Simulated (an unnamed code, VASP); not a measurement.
# Cross-check of Pt between VASP and the unnamed code

Aim: how closely do two programs agree when they are given the same cell, functional and k mesh? The cell is taken from a series of runs on this material, whose earlier steps may have relaxed, scaled, displaced or heated it; both programs get it as it stands.

Program: the unnamed code. Level of theory: plane waves, with VASP 6.6.1 beside it; zone-centre phonons at PBEsol. Results are calculated unless marked as measured.

### Step 1. Set-up

The cell holds 3 atoms: 3 Pt. Cell: a = 2.655 Å, b = 2.655 Å, c = 31.640 Å, α = 90.0°, β = 90.0°, γ = 90.0°. Vacuum lies along c.

Coordinates:

```cif
data_structure
_symmetry_space_group_name_H-M 'P 1'
_symmetry_Int_Tables_number 1
_cell_length_a 2.6551
_cell_length_b 2.6551
_cell_length_c 31.6400
_cell_angle_alpha 90.000
_cell_angle_beta 90.000
_cell_angle_gamma 90.000
_cell_volume 223.06
loop_
_atom_site_label
_atom_site_type_symbol
_atom_site_fract_x
_atom_site_fract_y
_atom_site_fract_z
_atom_site_occupancy
Pt1 Pt 0.00000 0.00000 0.20315 1
Pt2 Pt 0.50000 0.50000 0.26738 1
Pt3 Pt 0.00000 0.00000 0.33162 1
```

### Step 2. The unnamed code: zone-centre phonons, PBEsol

The unnamed code runs on its PAW soft_1 files.

Second derivatives magnify differences that forces hide, and they need a tight electronic threshold.

Contents of input.yaml:

```yaml
crystal:
  lattice:
    - [1.8774709126, 1.8774709126, 0.0]
    - [-1.8774709126, 1.8774709126, 0.0]
    - [0.0, 0.0, 31.63998352]
  atoms:
    - { symbol: Pt, position: [0.0, 0.0, 0.2031478548] }
    - { symbol: Pt, position: [0.5, 0.5, 0.2673831987] }
    - { symbol: Pt, position: [0.0, 0.0, 0.3316185426] }
  periodic: [true, true, false]
kpoints:
  mp_grid: { grid: [16, 16, 1] }
hamiltonian:
  xc: pbesol
  pseudopotentials: { kind: paw, paw: { folder: soft_1 }, xc_functional: pbe }
scf:
  occupations: { method: methfessel_paxton, width: 0.2 }
output:
  eigenvalues: true
phonons:
  method: dfpt
```

Started as:

```bash
dft run input.yaml --threads 4 --pin off --max-ram 16384MiB --backend cpu --events-out ev --progress --plain --runs-dir out
```

Numbers of over 12 decimals in the logs are rounded to 6 here.

The log of the run:

```text
Warning: crystal.symmetry: narrowed to the stabiliser of the run's FFT grids — unitary ops 16 → 8. A phonons.method: dfpt run fills in the rows of the dynamical matrix that it does not solve by its symmetry operations, which is exact only for operations that map its FFT grids onto themselves: filled in by any other, the frequencies could depend on the order in which like atoms are typed, or, by more than the grids' own error, on where the crystal sits among the grids' points. Excluded: 8 operations. The run can therefore solve more perturbations, solve them on more k-points, or both, and cost more. [rest of the remark cut]
Engine: dft, aarch64-unknown-linux-gnu
Pseudopotentials: kind: paw
Pseudopotential: Pt, paw, valence charge 18, recommended cutoff 420 eV (normal), soft_1/Pt.paw
Functional definition: PBEsol
  exchange = pbesol_x
  correlation = pbesol_c
Crystal: 3 atoms, lattice volume = 223.055 Å³
Basis set: ecut = 420 eV, 4365 PW (Γ), exchange–correlation on 36×36×432 points (8 copies of the dense FFT grid, shifted against one another)
Bands: 33, of which v1, the nominal top of the filled ones, is band 27 counted from 1 (26 counted from 0)
Symmetry: 16 space group operations
k-points: 73 of 256 (irreducible under 2 space group operations, time reversal used)
Non-local potential: Pt, projectors of the file, l = 0: 3, l = 1: 2, l = 2: 2, l = 3: 1
PAW form: soft (Blöchl's): semilocal exchange-correlation on the pseudo side does not see the compensation charge
PAW frozen core: Pt, regenerated for the run's functional, and the local potential with it (the file was generated under x = pbe(κ = 0.804, μ = 0.219515), c = pbe(β = 0.066725))
PAW one-centre angular grid: Pt, 590 points (default); XC on 64 Gauss nodes
Initial density: superposition of atomic densities (neutral atoms: chi_scale 0, normalization atom)
Initial wavefunctions: pseudopotential atomic-orbital guess
Functional: x = pbesol(κ = 0.804, μ = 0.123457), c = pbesol(β = 0.046)
SCF iter   1: F=—  HF=-37155.349474 eV  |F-HF|=—  |Δ(HF+E_count)|=         —  Δρ=4.34e-2  dr2=4.67e0  ethr=3.10e-3  ⟨swp⟩=13.3  Hψ=18056  notcnv=0
preconditioner: auto → LDOS  [metal: Δε(μ)=0.013 eV  Ē_g=7.561 eV  σ=0.200 eV  W_gap=0.05  n_scr=20 (ndim 8)  ℏωp=13.6 eV  f_vac=0.747  D(μ)=5.12/eV (n_scr^D=20)  β→1.0]
SCF iter   2: F=—  HF=-37155.012600 eV  |F-HF|=—  |Δ(HF+E_count)|=   3.37e-1  S|Δr|=    0.00e0  Δρ=3.49e-2  dr2=2.65e0  ethr=3.10e-3  ⟨swp⟩=3.7  Hψ=7064  notcnv=0  defer=39
SCF iter   3: F=—  HF=-37154.146571 eV  |F-HF|=—  |Δ(HF+E_count)|=   8.66e-1  S|Δr|=    0.00e0  Δρ=5.62e-3  dr2=1.05e-1  ethr=3.10e-3  ⟨swp⟩=3.1  Hψ=6447  notcnv=0  defer=46
SCF iter   4: F=—  HF=-37154.147481 eV  |F-HF|=—  |Δ(HF+E_count)|=   9.10e-4  S|Δr|=    0.00e0  Δρ=2.53e-3  dr2=6.12e-2  ethr=1.95e-4  ⟨swp⟩=3.1  Hψ=5666  notcnv=0  defer=46
SCF iter   5: F=—  HF=-37154.143022 eV  |F-HF|=—  |Δ(HF+E_count)|=   4.46e-3  S|Δr|=    0.00e0  Δρ=1.63e-3  dr2=1.16e-2  ethr=1.13e-4  ⟨swp⟩=2.4  Hψ=3421  notcnv=0  defer=46
SCF iter   6: F=—  HF=-37154.143025 eV  |F-HF|=—  |Δ(HF+E_count)|=   3.92e-6  S|Δr|=    0.00e0  Δρ=7.50e-4  dr2=6.55e-4  ethr=2.15e-5  ⟨swp⟩=3.6  Hψ=5343  notcnv=0  defer=46
SCF iter   7: F=—  HF=-37154.142789 eV  |F-HF|=—  |Δ(HF+E_count)|=   2.37e-4  S|Δr|=    0.00e0  Δρ=2.72e-4  dr2=8.13e-5  ethr=1.21e-6  ⟨swp⟩=4.2  Hψ=6115  notcnv=0  defer=46
SCF iter   8: F=—  HF=-37154.142818 eV  |F-HF|=—  |Δ(HF+E_count)|=   2.90e-5  S|Δr|=    0.00e0  Δρ=1.56e-4  dr2=4.68e-5  ethr=1.51e-7  ⟨swp⟩=3.4  Hψ=5659  notcnv=0  defer=46
SCF iter   9: F=—  HF=-37154.142814 eV  |F-HF|=—  |Δ(HF+E_count)|=   3.69e-6  S|Δr|=    0.00e0  Δρ=5.49e-5  dr2=3.89e-6  ethr=8.67e-8  ⟨swp⟩=2.9  Hψ=5022  notcnv=0  defer=46
SCF iter  10: F=—  HF=-37154.143027 eV  |F-HF|=—  |Δ(HF+E_count)|=   2.14e-4  S|Δr|=    0.00e0  Δρ=1.39e-5  dr2=3.89e-7  ethr=7.20e-9  ⟨swp⟩=3.1  Hψ=5653  notcnv=0  defer=46
SCF iter  11: F=—  HF=-37154.143027 eV  |F-HF|=—  |Δ(HF+E_count)|=   5.84e-8  S|Δr|=    0.00e0  Δρ=7.23e-7  dr2=1.35e-9  ethr=7.21e-10  ⟨swp⟩=4.1  Hψ=6311  notcnv=0  defer=46
SCF iter  12: F=—  HF=-37154.143027 eV  |F-HF|=—  |Δ(HF+E_count)|=   4.81e-9  S|Δr|=    0.00e0  Δρ=2.56e-7  dr2=2.40e-10  ethr=2.51e-12  ⟨swp⟩=4.1  Hψ=6646  notcnv=0  defer=46
SCF iter  13: F=—  HF=-37154.143027 eV  |F-HF|=—  |Δ(HF+E_count)|=   1.91e-9  S|Δr|=    0.00e0  Δρ=7.36e-8  dr2=1.15e-11  ethr=1.00e-12  ⟨swp⟩=3.4  Hψ=4755  notcnv=0  defer=46
SCF iter  14: F=-37154.143027 eV  HF=-37154.143027 eV  |F-HF|=9.46e-11  |Δ(HF+E_count)|=  5.09e-11  S|Δr|=    0.00e0  Δρ=1.70e-8  dr2=7.54e-13  ethr=1.00e-12  ⟨swp⟩=23.5  Hψ=20547  notcnv=0
SCF 1 converged in 14 iterations: F = -37154.143027 eV  dr2 = 7.54e-13
  greatest PAW one-centre occupation: 1.000 electrons in one spin orbital (limit 2), on the Pt atom at site 1 (counted from 0), in its partial waves of l = 0
DFPT response loops at Γ: preconditioner auto → none (partly filled bands, converged f_vac=0.747); β = 0.50; Broyden in place of MSR1
SCF converged after 14 iterations
Stability not checked: this state was not tested for a lower state beside it, because cold or Methfessel-Paxton smearing, or corrected tetrahedra, fill the levels in a way that the test cannot read (fill_not_monotonic; see scf.lower_state_search)
Free energy (F): -37154.143027 eV
Harris-Foulkes:  -37154.143027 eV  (|F-HF|=9.46e-11)
Internal energy: -37154.142997 eV  (E = F + TS)
E sigma→0 (E₀):  -37154.143020 eV
Entropy (-TS):   -0.000031 eV (-0.010 meV/atom)
Fermi energy:    -5.902473 eV
--- Per-component energies (eV) ---
  E_band       = -1951.784973
  E_kinetic    = 1791.448085
  E_local      = -226729.299453  (includes V_loc(G=0)·N_el)
  E_nonlocal   = 622.722694
  E_hartree    = 112067.697429
  E_xc         = -691.250630
  E_vxc        = -810.237005  (∫ρ·V_xc dr)
  E_paw        = -28038.558708  (= ΣΔE_a)
  E_vpaw       = -961.817489  (= ΣTr[D̂ρ^β])
  E_aug_tail   = 0.003323  (compensation charges beyond the density's cutoff)
  E_ewald      = 103822.233168
  E_core_change = 0.861094  (= ΣΔE_core)
  E_smearing   = -0.000031  (= −TS)
  E_closure    = 0.000000  (closes the sum)
  Σ components = -37154.143027   (vs F -37154.143027, Δ=0.00e0)
--- Band table (eV; the first three rows and the last of 73) ---
  k-point 0: bands = [... 23 lower, -6.9827, -6.6131, -6.5246, -5.8257, -5.6282, -5.6282, -5.5402, -4.5457, ... 2 higher]
  k-point 1: bands = [... 23 lower, -7.1072, -6.5681, -6.1127, -6.0895, -5.9841, -5.6278, -5.5568, -3.9617, ... 2 higher]
  k-point 2: bands = [... 23 lower, -7.3866, -6.7140, -6.5333, -6.2688, -5.8406, -5.5112, -5.4717, -3.0038, ... 2 higher]
  k-point 72: bands = [... 23 lower, -6.0732, -4.7971, -4.2921, -4.2911, -1.7008, -1.7008, 1.8388, 1.8388, ... 2 higher]
--- Phonons (Γ-DFPT): 6 representative perturbations + reference, on 73 of 256 k-points (Σ response iterations 38) ---
  ASR residual: 1.473e-4 → 0.000e0 eV/Å²; symmetrization residual: 5.832e-5 eV/Å²
  The last average, over the group as it would stand without the narrowing to the FFT grids, took up to 2.495e-5 eV/Å² of the zone centre's force constants
  ASR residual per site (eV/Å²): 5.32e-5 1.47e-4 3.84e-5
  Γ frequencies (cm⁻¹): 0.00 0.00 0.00 48.53 48.53 103.47 105.01 105.01 169.13
  non-analytic LO–TO correction: not included (Born effective charges unavailable; polar crystals: no LO–TO splitting at Γ)
```

Run time: 2.2 min. Hardware: 4 threads of Arm Neoverse V2, shared host; peak memory 1.6 GiB.

[end of part 1 of 2]

[Lines on the potential files, build, host, timing and source positions are cut from VASP's logs without a mark.]

[Logs are printed without paths, hosts, clocks, repeated set-up lines and the standing remarks that a program may print on its own settings, such as how far it seeks lower states.]

[Hosts, paths, dates, database ids (printed as entryN), source tags and the programs' standing remarks are cut or masked in the printed files.]
